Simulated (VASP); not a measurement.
# GaN: a GW gap and what it depends on, part 2 of 2

How far does the GW correction to the gap of GaN depend on the settings? The starting structure is a measured crystal structure from the Crystallography Open Database. Cell and atoms stay as given.

VASP 6.6.1.

Results so far: G0W0 (response cutoff 100 eV, 4×4×2 mesh) 3.02 eV; G0W0 (response cutoff 160 eV, 4×4×2 mesh) 3.07 eV.

The database entry behind the starting cell has ideal inner coordinates that were not refined, so it need not match the best structure at ambient conditions.

### Step 4. GW0 with iterated eigenvalues (response cutoff 160 eV, 4×4×2 mesh)

Level of this step: evGW0 on LDA; plane waves and PAW (Ga_d_GW, N_GW) (VASP).

It reads the orbitals and their derivatives (WAVECAR and WAVEDER) of a run with the empty bands, which follows a ground-state run; neither is shown.

INCAR

```
SYSTEM = GaN
PREC = Accurate
ENCUT = 450
ISMEAR = 0
SIGMA = 0.01
LREAL = .FALSE.
GGA = CA
NBANDS = 216
ALGO = EVGW0
NELMGW = 4
ENCUTGW = 160
NOMEGA = 40
PRECFOCK = Fast
NBANDSGW = 32
LWAVE = .FALSE.
LCHARG = .FALSE.
```

POSCAR

```
GaN
1.0
    3.1900000000      0.0000000000      0.0000000000
   -1.5950000000      2.7626210381      0.0000000000
    0.0000000000      0.0000000000      5.1890000000
Ga N
2 2
Direct
    0.3333333333      0.6666666667      0.5000000000
    0.6666666667      0.3333333333      0.0000000000
    0.3333333333      0.6666666667      0.8750000000
    0.6666666667      0.3333333333      0.3750000000
```

KPOINTS

```
Automatic mesh
0
Gamma
4 4 2
0 0 0
```

The projector-augmented-wave data sets are Ga_d_GW and N_GW (LDA family, release 64).

Launch:

```sh
> mpirun -np 8 vasp_std
```

Log:

```text
[banner, memory and clock lines left out]
running    8 mpi-ranks, on    1 nodes
[...]
[... a notice as in an earlier step ...]

 [... a notice as in an earlier step ...]

 LDA part: xc-table for (Slater(with rela. corr.)+CA(PZ))
 , standard interpolation
 found WAVECAR, reading the header
 POSCAR, INCAR and KPOINTS ok, starting setup
[...]
reading WAVECAR
 the WAVECAR file was read successfully
 initial charge from wavefunction
 available memory per node:     76.36 GB, setting MAXMEM to     78196

 The Fermi energy was updated, please check that it is located mid-gap
 values below the HOMO (VB) or above the LUMO (CB) will cause erroneous energies
 E-fermi :   5.8404

 calculate exact exchange contribution
 the WAVEDER file was read successfully
energies w=
    0.000    0.000    0.796    0.000    1.588    0.000    2.370    0.000
    3.140    0.000    3.895    0.000    4.634    0.000    5.356    0.000
    6.062    0.000    6.754    0.000    7.434    0.000    8.104    0.000
[...]
total number of BLAS operations        524.57 Gflops
NQ=   4    0.2500    0.2500    0.0000,
|.........|.........|.........|.........|.........|.........|.........|.........
 performed       2099000 updates of chi_q(r,r)
 total number of BLAS operations        749.98 Gflops
NQ=   5    0.0000    0.0000    0.5000,
|.........|.........|.........|.........|.........|.........|.........|.........
 performed       2437000 updates of chi_q(r,r)
 total number of BLAS operations        874.07 Gflops
NQ=   6    0.2500    0.0000    0.5000,
|.........|.........|.........|.........|.........|.........|.........|.........
 performed       3024000 updates of chi_q(r,r)
 total number of BLAS operations       1081.34 Gflops
NQ=   7    0.5000    0.0000    0.5000,
|.........|.........|.........|.........|.........|.........|.........|.........
 performed       3528000 updates of chi_q(r,r)
 total number of BLAS operations       1255.98 Gflops
NQ=   8    0.2500    0.2500    0.5000,
|.........|.........|.........|.........|.........|.........|.........|.........
 performed       4198000 updates of chi_q(r,r)
 total number of BLAS operations       1483.60 Gflops
 resolving degeneracies of screened two electron integrals

 calculate QP shifts <psi_nk| G(iteration)W_0 |psi_nk>: iteration 4
 entering main loop
```

Elapsed: 3.7 min, on 8 MPI ranks of Intel Xeon Platinum 8375C at 2.90GHz (Ice Lake), shared host; peak memory 1.4 GiB.

Parts of OUTCAR (step 4):

```text
 QP shifts <psi_nk| G(iteration)W_0 |psi_nk>: iteration 2
 k-point   1 :       0.0000    0.0000    0.0000
  band No. old QP-enery  QP-energies   sigma(KS)   T+V_ion+V_H  V^pw_x(r,r')   Z            occupation Imag(sigma)
    ...
     15       3.3065       3.2022     -17.6425      20.8111     -20.8293       0.7563       2.0000       0.1444
     16       4.4194       4.3342     -18.3154      22.6226     -21.2904       0.7597       2.0000       0.1391
     17       4.4584       4.3699     -18.4248      22.7666     -21.4386       0.7590       2.0000       0.1390
     18       4.4584       4.3699     -18.4248      22.7666     -21.4386       0.7590       2.0000       0.1390
     19       7.5291       7.6300     -12.8569      20.5135      -8.8911       0.7906       0.0000      -0.0865
     20       9.9628      10.1003     -11.8610      21.9967      -7.3370       0.7956       0.0000      -0.0988
     21      15.0493      15.2496     -13.5440      28.8657      -7.7425       0.7354       0.0000      -0.1898
     22      15.4961      15.6575     -10.5933      26.2943      -5.3182       0.7879       0.0000      -0.1468
    ...

 QP shifts <psi_nk| G(iteration)W_0 |psi_nk>: iteration 3
 k-point   1 :       0.0000    0.0000    0.0000
  band No. old QP-enery  QP-energies   sigma(KS)   T+V_ion+V_H  V^pw_x(r,r')   Z            occupation Imag(sigma)
    ...
     15       3.2022       3.1789     -17.6396      20.8111     -20.8293       0.7565       2.0000       0.1442
     16       4.3342       4.3145     -18.3143      22.6226     -21.2904       0.7599       2.0000       0.1390
     17       4.3699       4.3496     -18.4236      22.7666     -21.4386       0.7590       2.0000       0.1388
     18       4.3699       4.3496     -18.4236      22.7666     -21.4386       0.7590       2.0000       0.1388
     19       7.6300       7.6404     -12.8704      20.5135      -8.8911       0.7913       0.0000      -0.0865
     20      10.1003      10.1195     -11.8722      21.9967      -7.3370       0.7955       0.0000      -0.1000
     21      15.2496      15.2847     -13.5686      28.8657      -7.7425       0.7401       0.0000      -0.1929
     22      15.6575      15.6841     -10.6030      26.2943      -5.3182       0.7876       0.0000      -0.1479
    ...

 QP shifts <psi_nk| G(iteration)W_0 |psi_nk>: iteration 4
 k-point   1 :       0.0000    0.0000    0.0000
  band No. old QP-enery  QP-energies   sigma(KS)   T+V_ion+V_H  V^pw_x(r,r')   Z            occupation Imag(sigma)
    ...
     15       3.1789       3.1733     -17.6396      20.8111     -20.8293       0.7566       2.0000       0.1441
     16       4.3145       4.3096     -18.3146      22.6226     -21.2904       0.7599       2.0000       0.1389
     17       4.3496       4.3444     -18.4238      22.7666     -21.4386       0.7590       2.0000       0.1387
     18       4.3496       4.3444     -18.4238      22.7666     -21.4386       0.7590       2.0000       0.1387
     19       7.6404       7.6406     -12.8729      20.5135      -8.8911       0.7920       0.0000      -0.0864
     20      10.1195      10.1218     -11.8743      21.9967      -7.3370       0.7957       0.0000      -0.1003
     21      15.2847      15.2910     -13.5725      28.8657      -7.7425       0.7400       0.0000      -0.1933
     22      15.6841      15.6883     -10.6048      26.2943      -5.3182       0.7876       0.0000      -0.1483
    ...

[... 3 parts as in an earlier step ...]

[... 1 further part left out ...]
[key lines of the parts left out:]
E-fermi :   5.8404
```

GW0 with iterated eigenvalues (response cutoff 160 eV, 4×4×2 mesh): the quasiparticle gap on this mesh is 3.296 eV, +1.396 eV from the LDA gap on the same points, with 216 bands.

### Step 5. G0W0 (response cutoff 100 eV, 5×5×3 mesh)

It reads the orbitals and their derivatives (WAVECAR and WAVEDER) of a run with the empty bands, which follows a ground-state run; neither is shown.

Edit INCAR of step 4 so:

```diff
@@ -7,6 +7,6 @@
 GGA = CA
-NBANDS = 216
+NBANDS = 104
 ALGO = EVGW0
-NELMGW = 4
-ENCUTGW = 160
+NELMGW = 1
+ENCUTGW = 100
 NOMEGA = 40
```

POSCAR is that of step 4.

KPOINTS

```
Automatic mesh
0
Gamma
5 5 3
0 0 0
```

Launch:

```sh
> mpirun -np 8 vasp_std
```

Log:

```text
[banner, memory and clock lines left out]
running    8 mpi-ranks, on    1 nodes
[...]
[... a notice as in an earlier step ...]

 [... a notice as in an earlier step ...]

 LDA part: xc-table for (Slater(with rela. corr.)+CA(PZ))
 , standard interpolation
 found WAVECAR, reading the header
 POSCAR, INCAR and KPOINTS ok, starting setup
[...]
reading WAVECAR
 the WAVECAR file was read successfully
 initial charge from wavefunction
 available memory per node:     71.35 GB, setting MAXMEM to     73066

 The Fermi energy was updated, please check that it is located mid-gap
 values below the HOMO (VB) or above the LUMO (CB) will cause erroneous energies
 E-fermi :   5.8286

 calculate exact exchange contribution
 the WAVEDER file was read successfully
energies w=
    0.000    0.000    0.841    0.000    1.676    0.000    2.502    0.000
    3.315    0.000    4.113    0.000    4.892    0.000    5.655    0.000
    6.401    0.000    7.131    0.000    7.849    0.000    8.556    0.000
[...]
total number of BLAS operations        218.43 Gflops
NQ=   6    0.0000    0.0000    0.3333,
|.........|.........|.........|.........|.........|.........|.........|.........
 performed       2834000 updates of chi_q(r,r)
 total number of BLAS operations        254.17 Gflops
NQ=   7    0.2000    0.0000    0.3333,
|.........|.........|.........|.........|.........|.........|.........|.........
 performed       3445000 updates of chi_q(r,r)
 total number of BLAS operations        311.24 Gflops
NQ=   8    0.4000   -0.0000    0.3333,
|.........|.........|.........|.........|.........|.........|.........|.........
 performed       4056000 updates of chi_q(r,r)
 total number of BLAS operations        358.23 Gflops
NQ=   9    0.2000    0.2000    0.3333,
|.........|.........|.........|.........|.........|.........|.........|.........
 performed       4787000 updates of chi_q(r,r)
 total number of BLAS operations        421.52 Gflops
NQ=  10    0.4000    0.2000    0.3333,
|.........|.........|.........|.........|.........|.........|.........|.........
 performed       5518000 updates of chi_q(r,r)
 total number of BLAS operations        480.03 Gflops
 resolving degeneracies of screened two electron integrals

 calculate QP shifts <psi_nk| G(iteration)W_0 |psi_nk>: iteration 1
 entering main loop
```

Run time: 78 s. Hardware: 8 MPI ranks; peak memory 1.3 GiB.

OUTCAR, selected parts (step 5):

```text
 QP shifts <psi_nk| G(iteration)W_0 |psi_nk>: iteration 1
 for sc-GW calculations column KS-energies equals QP-energies in previous step
 and V_xc(KS)=  KS-energies - (<T + V_ion + V_H > + <T+V_H+V_ion>^1  + <V_x>^1)
 k-point   1 :       0.0000    0.0000    0.0000
  band No.  KS-energies  QP-energies   sigma(KS)   V_xc(KS)     V^pw_x(r,r')   Z            occupation Imag(sigma)
    ...
     15       3.8203       3.5281     -17.3599     -16.9773     -20.7411       0.7635       2.0000       0.1260
     16       4.8078       4.6455     -18.0159     -17.8048     -21.1747       0.7684       2.0000       0.1123
     17       4.8744       4.6834     -18.1248     -17.8758     -21.3332       0.7672       2.0000       0.1128
     18       4.8744       4.6834     -18.1248     -17.8758     -21.3332       0.7672       2.0000       0.1128
     19       6.7828       7.7658     -12.4950     -13.7224      -9.1013       0.8009       0.0000      -0.0858
     20       9.0162      10.2094     -11.4970     -12.9812      -7.4382       0.8039       0.0000      -0.1073
     21      13.9039      15.3513     -13.0232     -14.9544      -7.7575       0.7495       0.0000      -0.2127
     22      14.5459      15.7575     -10.2293     -11.7497      -5.3421       0.7969       0.0000      -0.1640
    ...

[... 1 part as in an earlier step ...]

[... 2 further parts left out ...]
[key lines of the parts left out:]
E-fermi :   5.8286
```

G0W0 (response cutoff 100 eV, 5×5×3 mesh): the quasiparticle gap on this mesh is 3.082 eV, +1.174 eV from the LDA gap on the same points, with 104 bands.

### Step 6. G0W0 (response cutoff 100 eV, 4×4×2 mesh, 6 empty bands)

It reads the orbitals and their derivatives (WAVECAR and WAVEDER) of a run with the empty bands, which follows a ground-state run; neither is shown.

Edit INCAR of step 5 so:

```diff
@@ -7,3 +7,3 @@
 GGA = CA
-NBANDS = 104
+NBANDS = 24
 ALGO = EVGW0
@@ -13,3 +13,3 @@
 PRECFOCK = Fast
-NBANDSGW = 32
+NBANDSGW = 24
 LWAVE = .FALSE.
```

POSCAR is that of step 5.

KPOINTS

```
Automatic mesh
0
Gamma
4 4 2
0 0 0
```

Launch:

```sh
> mpirun -np 8 vasp_std
```

Log:

```text
[banner, memory and clock lines left out]
running    8 mpi-ranks, on    1 nodes
[...]
[... a notice as in an earlier step ...]

 [... a notice as in an earlier step ...]

 LDA part: xc-table for (Slater(with rela. corr.)+CA(PZ))
 , standard interpolation
 found WAVECAR, reading the header
 POSCAR, INCAR and KPOINTS ok, starting setup
[...]
reading WAVECAR
 the WAVECAR file was read successfully
 initial charge from wavefunction
 available memory per node:     77.24 GB, setting MAXMEM to     79098

 The Fermi energy was updated, please check that it is located mid-gap
 values below the HOMO (VB) or above the LUMO (CB) will cause erroneous energies
 E-fermi :   5.8404

 calculate exact exchange contribution
 the WAVEDER file was read successfully
energies w=
    0.000    0.000    0.829    0.000    1.652    0.000    2.467    0.000
    3.268    0.000    4.054    0.000    4.824    0.000    5.576    0.000
    6.311    0.000    7.032    0.000    7.739    0.000    8.437    0.000
[...]
total number of BLAS operations          7.33 Gflops
NQ=   4    0.2500    0.2500    0.0000,
|.........|.........|.........|.........|.........|.........|.........|.........
 performed        124000 updates of chi_q(r,r)
 total number of BLAS operations         11.34 Gflops
NQ=   5    0.0000    0.0000    0.5000,
|.........|.........|.........|.........|.........|.........|.........|.........
 performed        140000 updates of chi_q(r,r)
 total number of BLAS operations         13.08 Gflops
NQ=   6    0.2500    0.0000    0.5000,
|.........|.........|.........|.........|.........|.........|.........|.........
 performed        176000 updates of chi_q(r,r)
 total number of BLAS operations         16.39 Gflops
NQ=   7    0.5000    0.0000    0.5000,
|.........|.........|.........|.........|.........|.........|.........|.........
 performed        205000 updates of chi_q(r,r)
 total number of BLAS operations         18.79 Gflops
NQ=   8    0.2500    0.2500    0.5000,
|.........|.........|.........|.........|.........|.........|.........|.........
 performed        248000 updates of chi_q(r,r)
 total number of BLAS operations         22.58 Gflops
 resolving degeneracies of screened two electron integrals

 calculate QP shifts <psi_nk| G(iteration)W_0 |psi_nk>: iteration 1
 entering main loop
```

Wall time 14 s (8 MPI ranks); peak memory 0.95 GiB.

Parts of OUTCAR (step 6):

```text
 QP shifts <psi_nk| G(iteration)W_0 |psi_nk>: iteration 1
 for sc-GW calculations column KS-energies equals QP-energies in previous step
 and V_xc(KS)=  KS-energies - (<T + V_ion + V_H > + <T+V_H+V_ion>^1  + <V_x>^1)
 k-point   1 :       0.0000    0.0000    0.0000
  band No.  KS-energies  QP-energies   sigma(KS)   V_xc(KS)     V^pw_x(r,r')   Z            occupation Imag(sigma)
    ...
     15       3.8345       4.2468     -16.4288     -16.9766     -20.8293       0.7527       2.0000       0.1559
     16       4.8214       5.2851     -17.1847     -17.8012     -21.2904       0.7520       2.0000       0.1408
     17       4.8902       5.4060     -17.1946     -17.8764     -21.4386       0.7565       2.0000       0.1435
     18       4.8902       5.4060     -17.1946     -17.8764     -21.4386       0.7565       2.0000       0.1435
     19       6.7905       8.8318     -11.1425     -13.7230      -8.8911       0.7910       0.0000      -0.0913
     20       9.0184      11.5913      -9.7780     -12.9783      -7.3370       0.8040       0.0000      -0.1018
     21      13.9141      16.5285     -11.3952     -14.9516      -7.7425       0.7351       0.0000      -0.2210
     22      14.5465      17.8785      -7.6876     -11.7477      -5.3182       0.8207       0.0000      -0.1462
    ...

[... 1 part as in an earlier step ...]

[... 2 further parts left out ...]
[key lines of the parts left out:]
E-fermi :   5.8404
```

G0W0 (response cutoff 100 eV, 4×4×2 mesh, 6 empty bands): the quasiparticle gap on this mesh is 3.426 eV, +1.526 eV from the LDA gap on the same points, with 24 bands.

### Step 7. The runs compared

| run | LDA gap on the mesh (eV) | GW gap (eV) | correction (eV) | bands |
| --- | --- | --- | --- | --- |
| G0W0 (response cutoff 100 eV, 4×4×2 mesh) | 1.9 | 3.018 | 1.118 | 104 |
| G0W0 (response cutoff 160 eV, 4×4×2 mesh) | 1.9 | 3.071 | 1.17 | 216 |
| GW0 with iterated eigenvalues (response cutoff 160 eV, 4×4×2 mesh) | 1.9 | 3.296 | 1.396 | 216 |
| G0W0 (response cutoff 100 eV, 5×5×3 mesh) | 1.908 | 3.082 | 1.174 | 104 |
| G0W0 (response cutoff 100 eV, 4×4×2 mesh, 6 empty bands) | 1.9 | 3.426 | 1.526 | 24 |

### Step 8. Outcome

```
gap, G0W0 (response cutoff 100 eV, 4×4×2 mesh)                          : 3.018 eV
gap, G0W0 (response cutoff 160 eV, 4×4×2 mesh)                          : 3.071 eV
gap, GW0 with iterated eigenvalues (response cutoff 160 eV, 4×4×2 mesh) : 3.296 eV
gap, G0W0 (response cutoff 100 eV, 5×5×3 mesh)                          : 3.082 eV
gap, G0W0 (response cutoff 100 eV, 4×4×2 mesh, 6 empty bands)           : 3.426 eV
```

**Reading.** The correction to the LDA gap of GaN is +1.118 eV at a response cutoff of 100 eV, +1.170 eV at a response cutoff of 160 eV. The number of bands rises with the cutoff. On a 5×5×3 mesh in place of 4×4×2 the correction is +1.174 eV against +1.118 eV. The gap is read at the same k-points on both, so the correction itself hangs on the mesh. Iterating the eigenvalues in G raises the gap by +0.226 eV. With 6 empty bands alone, a slip made on purpose, the correction is +1.526 eV against +1.118 eV. Errors of the two band edges can cancel in a gap, so a value close to the better runs would prove nothing. From a response cutoff of 100 to 160 eV the correction still moves by +0.053 eV, so cutoff and bands aren't shown to be converged. The LDA gap along the bands, from another run on this structure, is 1.913 eV. On the 4×4×2 mesh it is 1.900 eV, so this mesh comes close to the edges. On the 5×5×3 mesh it is 1.908 eV, so this mesh comes close to the edges. Further runs on this material are not shown.

### Going back to the frequency grid

The main run discussed here is from an earlier part, so its input isn't shown above.

The frequency grid of the run of G0W0 on LDA for GaN with 216 bands and a gap of 3.071 eV drew no warning, which doesn't mean that it is fine enough. With NOMEGA = 40 and the range left to VASP, the grid reaches 207 eV, and near 10 eV its points lie 0.66 eV apart. Unless CSHIFT is set, fewer frequencies also mean a wider broadening of the response, and a wide broadening shifts the quasiparticle levels.

The rerun takes more frequencies, sets the end of the grid's dense part (OMEGAMAX), and fixes CSHIFT so that grid and broadening can be tested one at a time. After a fresh ground state and empty bands, the GW step runs with these changes:

```diff
-NOMEGA = 40
+NOMEGA = 384
+MAXMEM = 1400
+OMEGAMAX = 30
+CSHIFT = 0.2
```

MAXMEM only caps each rank's memory. Started by `mpirun -np 8 vasp_std`, it gives these band edges in OUTCAR:

```text
 k-point   1 :       0.0000    0.0000    0.0000
  band No.  KS-energies  QP-energies   sigma(KS)   V_xc(KS)     V^pw_x(r,r')   Z            occupation Imag(sigma)
    ...
     18       4.8902       4.4828     -18.4199     -17.8764     -21.4386       0.7496       2.0000       0.0189
     19       6.7905       7.5018     -12.8062     -13.7230      -8.8911       0.7758       0.0000      -0.0520
```

One finer run alone wouldn't show convergence, so it is part of a series:

| run | NOMEGA | OMEGAMAX (eV) | CSHIFT (eV) | spacing near 10 eV (eV) | gap (eV) | wall time |
| --- | --- | --- | --- | --- | --- | --- |
| first run | 40 | default | default | 0.66 | 3.071 | 58 s |
| the same again | 40 | default | default | 0.66 | 3.071 | 46 s |
| test | 192 | 30 | 0.4 | 0.30 | 3.041 | 61 s |
| test | 192 | 30 | 0.2 | 0.30 | 3.018 | 59 s |
| rerun | 384 | 30 | 0.2 | 0.15 | 3.019 | 82 s |

Doubling the grid from 192 to 384 points moves the gap by 1 meV. Halving the broadening from 0.4 to 0.2 eV moves it by 23 meV. The rerun is thus converged in the frequency integration to about 0.02 eV. The first run was on 8 MPI ranks of Intel Xeon Platinum 8375C at 2.90GHz (Ice Lake), shared host. The new runs used another build of VASP 6.6.1, on 8 MPI ranks of AMD EPYC (Zen 3) in a virtual machine, shared host.

Each of these GW runs was repeated in this way:

| run | first gap (eV) | rerun (eV) | change (eV) | NOMEGA | last doubling (eV) | wall time, on various hosts |
| --- | --- | --- | --- | --- | --- | --- |
| G0W0 on LDA, 24 bands, ENCUTGW 100 eV, 4×4×2 mesh (step 6) | 3.426 | 3.387 | -0.039 | 40 → 384 | +0.011 | 14 s (8 ranks) → 22 s (8 ranks) |
| G0W0 on LDA, 104 bands, ENCUTGW 100 eV, 4×4×2 mesh | 3.018 | 2.967 | -0.051 | 40 → 384 | +0.002 | 40 s (8 ranks) → 41 s (8 ranks) |
| G0W0 on LDA, 216 bands, ENCUTGW 160 eV, 4×4×2 mesh | 3.071 | 3.019 | -0.052 | 40 → 384 | +0.001 | 58 s (8 ranks) → 82 s (8 ranks) |
| evGW0 on LDA, 216 bands, ENCUTGW 160 eV, 4×4×2 mesh (step 4) | 3.296 | 3.246 | -0.050 | 40 → 384 | 0.000 | 3.7 min (8 ranks) → 5.1 min (8 ranks) |
| G0W0 on LDA, 104 bands, ENCUTGW 100 eV, 5×5×3 mesh (step 5) | 3.082 | 3.043 | -0.039 | 40 → 384 | +0.002 | 78 s (8 ranks) → 87 s (8 ranks) |

The coarse grids put every gap too high, by 0.04 to 0.05 eV. The reruns' values replace them. Differences between these gaps change by up to 0.013 eV. Any other number above that rests on the quasiparticle levels is still that of the coarse grid. Convergence in the bands, the response cutoff and the k mesh is a separate matter, which this test doesn't settle.

[Lines on the potential files, build, host, timing and source positions are cut from VASP's logs without a mark.]

[Logs are printed without paths, hosts, clocks, repeated set-up lines and the standing remarks that a program may print on its own settings, such as how far it seeks lower states.]

[Hosts, paths, dates, database ids (printed as entryN), source tags and the programs' standing remarks are cut or masked in the printed files.]
